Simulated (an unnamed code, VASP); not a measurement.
**ZnSe (Stilleite): VASP beside the unnamed code**

One calculation is typed for both programs; each brings its own data sets. How far apart do they land? The cell is taken from a series of runs on this material, whose earlier steps may have relaxed, scaled, displaced or heated it; both programs get it as it stands.

Method: plane waves, with VASP 6.6.1 beside it; r2SCAN, in the unnamed code.

## (1) The structure

The structure is cubic, space group F-43m (No. 216). The conventional cell has a = 5.668 Å, b = 5.668 Å, c = 5.668 Å, α = 90.00°, β = 90.00°, γ = 90.00°. Nearest to Zn lie 4 Se at 2.45 Å. Nearest to Se lie 4 Zn at 2.45 Å. Farther neighbours and most contacts between anions are not listed.

## (2) VASP: dielectric response, r2SCAN

The response to a field tests empty states and converges slowly with the mesh.

Lines of VASP's logs that name or quote its potential files are left out.

Input file INCAR:

```
SYSTEM = ZnSe
PREC = Accurate
ENCUT = 440
EDIFF = 1E-08
NELM = 120
ISMEAR = 0
SIGMA = 0.01
LREAL = .FALSE.
ALGO = Normal
METAGGA = R2SCAN
LASPH = .TRUE.
NBANDS = 15
LORBIT = 11
LWAVE = .FALSE.
LCHARG = .FALSE.
ISIF = 2
LCALCEPS = .TRUE.
LPEAD = .TRUE.
GGA_COMPAT = .FALSE.
EFERMI = MIDGAP
LMIXTAU = .TRUE.
KPAR = 2
```

Input file POSCAR:

```
ZnSe
1.0
    0.0000000000      2.8338000000      2.8338000000
    2.8338000000      0.0000000000      2.8338000000
    2.8338000000      2.8338000000      0.0000000000
Zn Se
1 1
Direct
    0.0000000000      0.0000000000      0.0000000000
    0.2500000000      0.2500000000      0.2500000000
```

Input file KPOINTS:

```
Automatic mesh
0
Gamma
8 8 8
0 0 0
```

The projector-augmented-wave data sets are Zn and Se (PBE family, release 64).

Started as:

```bash
$ mpirun -np 2 vasp_std
```

Numbers of over 12 decimals in the logs are rounded to 6 here.

What it wrote:

```text
[banner, memory and clock lines left out]
running    2 mpi-ranks, on    1 nodes
 distrk:  each k-point on    1 cores,    2 groups
 distr:  one band on    1 cores,    1 groups

 POSCAR found type information on POSCAR ZnSe
 POSCAR found :  2 types and       2 ions
|                                                                             |
|               ----> ADVICE to this user running VASP <----                  |
|                                                                             |
|     You enforced a specific xc type in the INCAR file but a different       |
|     [... a line on the potential file left out ...]
|     I HOPE YOU KNOW WHAT YOU ARE DOING!                                     |
|                                                                             |

 LDA part: xc-table for (None), standard interpolation
 POSCAR, INCAR and KPOINTS ok, starting setup
 FFT: planning ... GRIDC
 FFT: planning ... GRID_SOFT
 FFT: planning ... GRID
 WAVECAR not read
 entering main loop
       N       E                     dE             d eps       ncg     rms          rms(c)
DAV:   1     0.638082562010E+02    0.63808E+02   -0.82226E+03   870   0.128E+03
DAV:   2    -0.223101744908E+02   -0.86118E+02   -0.81570E+02   982   0.255E+02
DAV:   3    -0.276466961395E+02   -0.53365E+01   -0.53194E+01  1045   0.645E+01
DAV:   4    -0.276866324282E+02   -0.39936E-01   -0.39931E-01  1010   0.604E+00
DAV:   5    -0.276868067298E+02   -0.17430E-03   -0.17430E-03  1122   0.355E-01    0.502E+00
DAV:   6    -0.248587098334E+02    0.28281E+01   -0.16006E+00   947   0.363E+01    0.486E+00
DAV:   7    -0.248219799544E+02    0.36730E-01   -0.43755E-01   891   0.120E+01    0.217E+00
DAV:   8    -0.248644902677E+02   -0.42510E-01   -0.15372E-01   870   0.378E+00    0.596E-01
DAV:   9    -0.248351446540E+02    0.29346E-01   -0.15130E-01   870   0.331E+00    0.257E-01
DAV:  10    -0.249035754426E+02   -0.68431E-01   -0.48974E-02   870   0.187E+00    0.102E-01
DAV:  11    -0.249053138749E+02   -0.17384E-02   -0.14851E-03  1080   0.413E-01    0.627E-02
DAV:  12    -0.249047348606E+02    0.57901E-03   -0.42822E-04   891   0.258E-01    0.273E-02
DAV:  13    -0.249053298516E+02   -0.59499E-03   -0.46566E-04   870   0.231E-01    0.106E-02
DAV:  14    -0.249053534724E+02   -0.23621E-04   -0.43725E-05   940   0.671E-02    0.472E-03
DAV:  15    -0.249053682106E+02   -0.14738E-04   -0.54169E-06  1191   0.467E-02    0.334E-03
DAV:  16    -0.249053663421E+02    0.18685E-05   -0.18548E-06   940   0.181E-02    0.282E-03
DAV:  17    -0.249053684791E+02   -0.21370E-05   -0.47944E-07   919   0.108E-02    0.100E-03
DAV:  18    -0.249053676119E+02    0.86720E-06   -0.11864E-07  1059   0.624E-03    0.328E-04
DAV:  19    -0.249053681636E+02   -0.55164E-06   -0.28351E-08   968   0.174E-03    0.127E-04
DAV:  20    -0.249053679955E+02    0.16803E-06   -0.11965E-09   512   0.453E-04    0.767E-05
DAV:  21    -0.249053680338E+02   -0.38215E-07   -0.30643E-10   449   0.196E-04    0.433E-05
DAV:  22    -0.249053679804E+02    0.53359E-07   -0.19254E-10   435   0.201E-04    0.158E-05
DAV:  23    -0.249053679858E+02   -0.54060E-08   -0.37712E-11   435   0.733E-05
|                                                                             |
|           W    W    AA    RRRRR   N    N  II  N    N   GGGG   !!!           |
|           W    W   A  A   R    R  NN   N  II  NN   N  G    G  !!!           |
|           W    W  A    A  R    R  N N  N  II  N N  N  G       !!!           |
|           W WW W  AAAAAA  RRRRR   N  N N  II  N  N N  G  GGG   !            |
|           WW  WW  A    A  R   R   N   NN  II  N   NN  G    G                |
|           W    W  A    A  R    R  N    N  II  N    N   GGGG   !!!           |
|                                                                             |
|     One or more components of EFIELD_PEAD are too large for comfort. In     |
|     all probability, you are too near to the onset of Zener tunneling.      |
|                                                                             |
|          e |E dot A_1| =  0.00000 > 1/10, E_g/N_1 =  0.02333                |
|          e |E dot A_2| =  0.02834 > 1/10, E_g/N_2 =  0.02333                |
|          e |E dot A_3| =  0.02834 > 1/10, E_g/N_3 =  0.02333                |
|                                                                             |
|     Possible SOLUTIONS:                                                     |
|      ) Choose a smaller electric field.                                     |
|      ) Use a less dense grid of k-points.                                   |
|                                                                             |

[...]
|                                                                             |

       N       E                     dE             d eps       ncg     rms          rms(c)
SDA:   1    -0.249053673723E+02    0.13569E-03   -0.25919E-10  2250   0.648E-10   0.000E+00
DMP:   2    -0.249053673411E+02    0.31215E-07   -0.64038E-11  2250   0.151E-10   0.243E-11
DMP:   3    -0.249053673427E+02   -0.15373E-08   -0.23276E-11  2250   0.520E-11   0.163E-11
 final diagonalization occupied
 p_tot=(  0.851E+01  0.851E+01  0.851E+01 )
       N       E                     dE             d eps       ncg     rms          rms(c)
 p_tot=(  0.851E+01  0.851E+01  0.851E+01 )
[...]
dp_tot=(  0.356E-05  0.134E-01  0.357E-05 )  diag[e(oo)]=(    ---    6.33382    ---   )
DMP:  12    -0.249055030192E+02   -0.42869E-07   -0.35196E-07  2250   0.552E-07   0.630E-07
 p_tot=(  0.851E+01  0.852E+01  0.851E+01 )
dp_tot=(  0.356E-05  0.134E-01  0.357E-05 )  diag[e(oo)]=(    ---    6.32220    ---   )
DMP:  13    -0.249055030444E+02   -0.25217E-07   -0.19218E-07  2250   0.285E-07   0.377E-07
 p_tot=(  0.851E+01  0.852E+01  0.851E+01 )
dp_tot=(  0.356E-05  0.134E-01  0.357E-05 )  diag[e(oo)]=(    ---    6.31497    ---   )
DMP:  14    -0.249055030584E+02   -0.14004E-07   -0.10522E-07  2250   0.154E-07   0.209E-07
 p_tot=(  0.851E+01  0.852E+01  0.851E+01 )
dp_tot=(  0.356E-05  0.134E-01  0.357E-05 )  diag[e(oo)]=(    ---    6.31236    ---   )
DMP:  15    -0.249055030665E+02   -0.80704E-08   -0.59930E-08  2250   0.855E-08   0.124E-07
 final diagonalization full
 p_tot=(  0.851E+01  0.852E+01  0.851E+01 )
dp_tot=(  0.356E-05  0.134E-01  0.357E-05 )  diag[e(oo)]=(    ---    6.31218    ---   )
|                                                                             |
|           W    W    AA    RRRRR   N    N  II  N    N   GGGG   !!!           |
|           W    W   A  A   R    R  NN   N  II  NN   N  G    G  !!!           |
|           W    W  A    A  R    R  N N  N  II  N N  N  G       !!!           |
|           W WW W  AAAAAA  RRRRR   N  N N  II  N  N N  G  GGG   !            |
|           WW  WW  A    A  R   R   N   NN  II  N   NN  G    G                |
|           W    W  A    A  R    R  N    N  II  N    N   GGGG   !!!           |
|                                                                             |
|     One or more components of EFIELD_PEAD are too large for comfort. In     |
|     all probability, you are too near to the onset of Zener tunneling.      |
|                                                                             |
|          e |E dot A_1| =  0.02834 > 1/10, E_g/N_1 =  0.02333                |
|          e |E dot A_2| =  0.02834 > 1/10, E_g/N_2 =  0.02333                |
|          e |E dot A_3| =  0.00000 > 1/10, E_g/N_3 =  0.02333                |
|                                                                             |
|     Possible SOLUTIONS:                                                     |
|      ) Choose a smaller electric field.                                     |
|      ) Use a less dense grid of k-points.                                   |
|                                                                             |

       N       E                     dE             d eps       ncg     rms          rms(c)
SDA:   1    -0.249053673358E+02    0.13572E-03   -0.24648E-10  2250   0.616E-10   0.000E+00
DMP:   2    -0.249053673382E+02   -0.23772E-08   -0.65135E-11  2250   0.128E-10   0.918E-11
 final diagonalization occupied
 p_tot=(  0.851E+01  0.851E+01  0.851E+01 )
       N       E                     dE             d eps       ncg     rms          rms(c)
 p_tot=(  0.851E+01  0.851E+01  0.851E+01 )
dp_tot=(  0.000E+00  0.000E+00  0.000E+00 )  diag[e(oo)]=(    ---      ---    1.00000 )
SDA:   1    -0.249054362545E+02   -0.68919E-04   -0.41722E-04  2250   0.104E-03   0.000E+00
 p_tot=(  0.851E+01  0.851E+01  0.851E+01 )
dp_tot=(  0.124E-05  0.125E-05  0.417E-02 )  diag[e(oo)]=(    ---      ---    2.65880 )
DMP:   2    -0.249054688161E+02   -0.32562E-04   -0.27456E-04  2250   0.382E-04   0.586E-04
 p_tot=(  0.851E+01  0.851E+01  0.852E+01 )
dp_tot=(  0.228E-05  0.230E-05  0.868E-02 )  diag[e(oo)]=(    ---      ---    4.45269 )
DMP:   3    -0.249054873013E+02   -0.18485E-04   -0.10950E-04  2250   0.150E-04   0.238E-04
 p_tot=(  0.851E+01  0.851E+01  0.852E+01 )
dp_tot=(  0.288E-05  0.291E-05  0.116E-01 )  diag[e(oo)]=(    ---      ---    5.61449 )
DMP:   4    -0.249054946651E+02   -0.73638E-05   -0.60563E-05  2250   0.102E-04   0.946E-05
 p_tot=(  0.851E+01  0.851E+01  0.852E+01 )
dp_tot=(  0.322E-05  0.325E-05  0.129E-01 )  diag[e(oo)]=(    ---      ---    6.11218 )
DMP:   5    -0.249054989533E+02   -0.42882E-05   -0.32619E-05  2250   0.488E-05   0.631E-05
 p_tot=(  0.851E+01  0.851E+01  0.852E+01 )
dp_tot=(  0.343E-05  0.347E-05  0.132E-01 )  diag[e(oo)]=(    ---      ---    6.23901 )
DMP:   6    -0.249055011218E+02   -0.21685E-05   -0.14076E-05  2250   0.213E-05   0.268E-05
 p_tot=(  0.851E+01  0.851E+01  0.852E+01 )
dp_tot=(  0.356E-05  0.360E-05  0.132E-01 )  diag[e(oo)]=(    ---      ---    6.25876 )
DMP:   7    -0.249055020259E+02   -0.90412E-06   -0.70135E-06  2250   0.124E-05   0.994E-06
 p_tot=(  0.851E+01  0.851E+01  0.852E+01 )
dp_tot=(  0.362E-05  0.365E-05  0.133E-01 )  diag[e(oo)]=(    ---      ---    6.28365 )
DMP:   8    -0.249055024956E+02   -0.46970E-06   -0.39381E-06  2250   0.679E-06   0.588E-06
 p_tot=(  0.851E+01  0.851E+01  0.852E+01 )
dp_tot=(  0.362E-05  0.365E-05  0.134E-01 )  diag[e(oo)]=(    ---      ---    6.31874 )
DMP:   9    -0.249055027607E+02   -0.26505E-06   -0.20448E-06  2250   0.337E-06   0.335E-06
 p_tot=(  0.851E+01  0.851E+01  0.852E+01 )
dp_tot=(  0.360E-05  0.363E-05  0.134E-01 )  diag[e(oo)]=(    ---      ---    6.34157 )
DMP:  10    -0.249055028971E+02   -0.13642E-06   -0.10724E-06  2250   0.180E-06   0.169E-06
 p_tot=(  0.851E+01  0.851E+01  0.852E+01 )
dp_tot=(  0.359E-05  0.362E-05  0.134E-01 )  diag[e(oo)]=(    ---      ---    6.34398 )
DMP:  11    -0.249055029701E+02   -0.72966E-07   -0.61011E-07  2250   0.102E-06   0.979E-07
 p_tot=(  0.851E+01  0.851E+01  0.852E+01 )
dp_tot=(  0.359E-05  0.361E-05  0.134E-01 )  diag[e(oo)]=(    ---      ---    6.33383 )
DMP:  12    -0.249055030130E+02   -0.42912E-07   -0.35196E-07  2250   0.552E-07   0.630E-07
 p_tot=(  0.851E+01  0.851E+01  0.852E+01 )
dp_tot=(  0.359E-05  0.361E-05  0.134E-01 )  diag[e(oo)]=(    ---      ---    6.32221 )
DMP:  13    -0.249055030381E+02   -0.25171E-07   -0.19218E-07  2250   0.285E-07   0.377E-07
 p_tot=(  0.851E+01  0.851E+01  0.852E+01 )
dp_tot=(  0.359E-05  0.361E-05  0.134E-01 )  diag[e(oo)]=(    ---      ---    6.31499 )
DMP:  14    -0.249055030522E+02   -0.14053E-07   -0.10522E-07  2250   0.154E-07   0.209E-07
 p_tot=(  0.851E+01  0.851E+01  0.852E+01 )
dp_tot=(  0.359E-05  0.361E-05  0.134E-01 )  diag[e(oo)]=(    ---      ---    6.31238 )
DMP:  15    -0.249055030602E+02   -0.80556E-08   -0.59930E-08  2250   0.855E-08   0.124E-07
 final diagonalization full
 p_tot=(  0.851E+01  0.851E+01  0.852E+01 )
dp_tot=(  0.359E-05  0.361E-05  0.134E-01 )  diag[e(oo)]=(    ---      ---    6.31219 )
   1 F= -.24905503E+02 E0= -.24905503E+02  d E =0.000000E+00
```

Parts of OUTCAR (step 2):

```text
ion  position               nearest neighbor table
   1  0.000  0.000  0.000-   2 2.45   2 2.45   2 2.45   2 2.45
   2  0.250  0.250  0.250-   1 2.45   1 2.45   1 2.45   1 2.45

  LATTYP: Found a face centered cubic cell.
 ALAT       =     5.6676000000

 Subroutine GETGRP returns: Found 24 space group operations
 (whereof 24 operations were pure point group operations)

The static configuration has the point symmetry T_d .

 Found     29 irreducible k-points:

   k-points           NKPTS =     29   k-points in BZ     NKDIM =     29   number of bands    NBANDS=     15

   dimension x,y,z NGX =    28 NGY =   28 NGZ =   28
   dimension x,y,z NGXF=    56 NGYF=   56 NGZF=   56

   ENCUT  =  440.0 eV  32.34 Ry    5.69 a.u.   6.85  6.85  6.85*2*pi/ulx,y,z

   NELECT =      18.0000    total number of electrons

 k-points in reciprocal lattice and weights: Automatic mesh
   0.00000000  0.00000000  0.00000000       0.002
   0.12500000  0.00000000  0.00000000       0.016
   0.25000000  0.00000000  0.00000000       0.016
   0.37500000  0.00000000  0.00000000       0.016
   0.50000000  0.00000000  0.00000000       0.008
   0.12500000  0.12500000  0.00000000       0.012
   0.25000000  0.12500000  0.00000000       0.047
   0.37500000  0.12500000  0.00000000       0.047
   0.50000000  0.12500000  0.00000000       0.047
[...]
-0.37500000  0.50000000  0.12500000       0.023
  -0.25000000  0.50000000  0.25000000       0.012

 average (electrostatic) potential at core
       1 -42.6588       2 -60.4192

            Ionic dipole moment: p[ion]=(     8.50140     8.50140     8.50140 ) |e| Angst

 Total electronic dipole moment: p[elc]=(     0.00689     0.00689     0.02025 ) |e| Angst

 MACROSCOPIC STATIC DIELECTRIC TENSOR (including local field effects)
 ------------------------------------------------------
           6.312173    -0.000000     0.000000
          -0.000000     6.312173    -0.000000
           0.000000     0.000000     6.312173
 ------------------------------------------------------

 PIEZOELECTRIC TENSOR (including local field effects) (C/m^2)
          XX          YY          ZZ          XY          YZ          ZX
  --------------------------------------------------------------------------------
  x     0.00000    -0.00000    -0.00000     0.00000    -0.68137    -0.00000
  y    -0.00000    -0.00000    -0.00000     0.00000     0.00000    -0.68137
  z    -0.00000    -0.00000     0.00000    -0.68137    -0.00000    -0.00000

 BORN EFFECTIVE CHARGES (including local field effects) (in |e|, cummulative output)
 ---------------------------------------------------------------------------------
 ion    1
    1     2.05495    -0.00000    -0.00000
    2     0.00000     2.05495     0.00000
    3     0.00000    -0.00000     2.05495
 ion    2
    1    -2.05495    -0.00000     0.00000
    2    -0.00000    -2.05495    -0.00000
    3    -0.00000     0.00000    -2.05495

  Total       -0.0462207     -0.0462207     -0.0462207      0.0000000      0.0000000      0.0000000
  in kB       -1.6270811     -1.6270811     -1.6270811      0.0000000      0.0000000      0.0000000
  external PRESSURE =      -1.6270811 kB  Pullay stress =       0.0000000 kB

  energy-cutoff  :      440.00
  volume of cell :       45.51
      direct lattice vectors                 reciprocal lattice vectors
     0.000000000  2.833800000  2.833800000    -0.176441527  0.176441527  0.176441527
     2.833800000  0.000000000  2.833800000     0.176441527 -0.176441527  0.176441527
     2.833800000  2.833800000  0.000000000     0.176441527  0.176441527 -0.176441527

 POSITION                                       TOTAL-FORCE (eV/Angst)
 -----------------------------------------------------------------------------------
      0.00000      0.00000      0.00000         0.000000      0.000000      0.000000
      1.41690      1.41690      1.41690        -0.000000     -0.000000     -0.000000
 -----------------------------------------------------------------------------------
    total drift:                                0.000000      0.000000      0.000000
```

The log warns that the applied field is near the limit of Zener tunnelling for this mesh, so the response is less certain.

## A check: the field's strength, and how tightly its response was converged

The log of VASP's dielectric run in step 2 has this warning:

```text
 -----------------------------------------------------------------------------
|                                                                             |
|           W    W    AA    RRRRR   N    N  II  N    N   GGGG   !!!           |
|           W    W   A  A   R    R  NN   N  II  NN   N  G    G  !!!           |
|           W    W  A    A  R    R  N N  N  II  N N  N  G       !!!           |
|           W WW W  AAAAAA  RRRRR   N  N N  II  N  N N  G  GGG   !            |
|           WW  WW  A    A  R   R   N   NN  II  N   NN  G    G                |
|           W    W  A    A  R    R  N    N  II  N    N   GGGG   !!!           |
|                                                                             |
|     One or more components of EFIELD_PEAD are too large for comfort. In     |
|     all probability, you are too near to the onset of Zener tunneling.      |
|                                                                             |
|          e |E dot A_1| =  0.00000 > 1/10, E_g/N_1 =  0.02333                |
|          e |E dot A_2| =  0.02834 > 1/10, E_g/N_2 =  0.02333                |
|          e |E dot A_3| =  0.02834 > 1/10, E_g/N_3 =  0.02333                |
|                                                                             |
|     Possible SOLUTIONS:                                                     |
|      ) Choose a smaller electric field.                                     |
|      ) Use a less dense grid of k-points.                                   |
|                                                                             |
 -----------------------------------------------------------------------------
```

A finite field only has a stable state while its potential drop over the cells that the k mesh samples stays well below the gap. This field is past VASP's margin for that.

The rerun applies a weaker field. A weak field changes the energy so little that EDIFF has to be far tighter too. Changes to INCAR:

```diff
-EDIFF = 1E-08
+EDIFF = 1E-11
-NELM = 120
+NELM = 500
+EFIELD_PEAD = 0.002 0.002 0.002
```

VASP rounds the bands to 16 for these ranks. The runs of the test:

| run | field (eV/Å) | ε∞ xx | Born charge xx of the first Zn (e) | Born charge xx of the first Se (e) |
| --- | --- | --- | --- | --- |
| first run | 0.01 | 6.312 | 2.055 | -2.055 |
| tighter thresholds | 0.01 | 6.315 | 2.059 | -2.059 |
| test | 0.004 | 6.314 | 2.059 | -2.059 |
| rerun | 0.002 | 6.314 | 2.059 | -2.059 |

The last step of the series changes these results by at most 0.001 in ε∞ and 0.001 e, which is about how well the rerun is converged in this setting. The warning on the field is gone from the rerun's log. The first run was on 2 MPI ranks of AMD EPYC 7B13 (Zen 3), shared host. The new runs used another build of VASP 6.6.1, on 8 MPI ranks of AMD EPYC (Zen 4) in a virtual machine, shared host.

The Born charge xx of the first Zn goes from 2.055 to 2.059 e (+0.2 %) and the Born charge xx of the first Se goes from -2.055 to -2.059 e (+0.2 %). The second row already has most of that change, so it comes mainly from how the first run was converged. The piezoelectric tensor changes by up to 0.9 % of its largest element. The other numbers above are still those of the first settings.

[end of part 1 of 2]

[Lines on the potential files, build, host, timing and source positions are cut from VASP's logs without a mark.]

[Logs are printed without paths, hosts, clocks, repeated set-up lines and the standing remarks that a program may print on its own settings, such as how far it seeks lower states.]

[Hosts, paths, dates, database ids (printed as entryN), source tags and the programs' standing remarks are cut or masked in the printed files.]

[VASP runs that did not converge can be left out without a line of their own.]
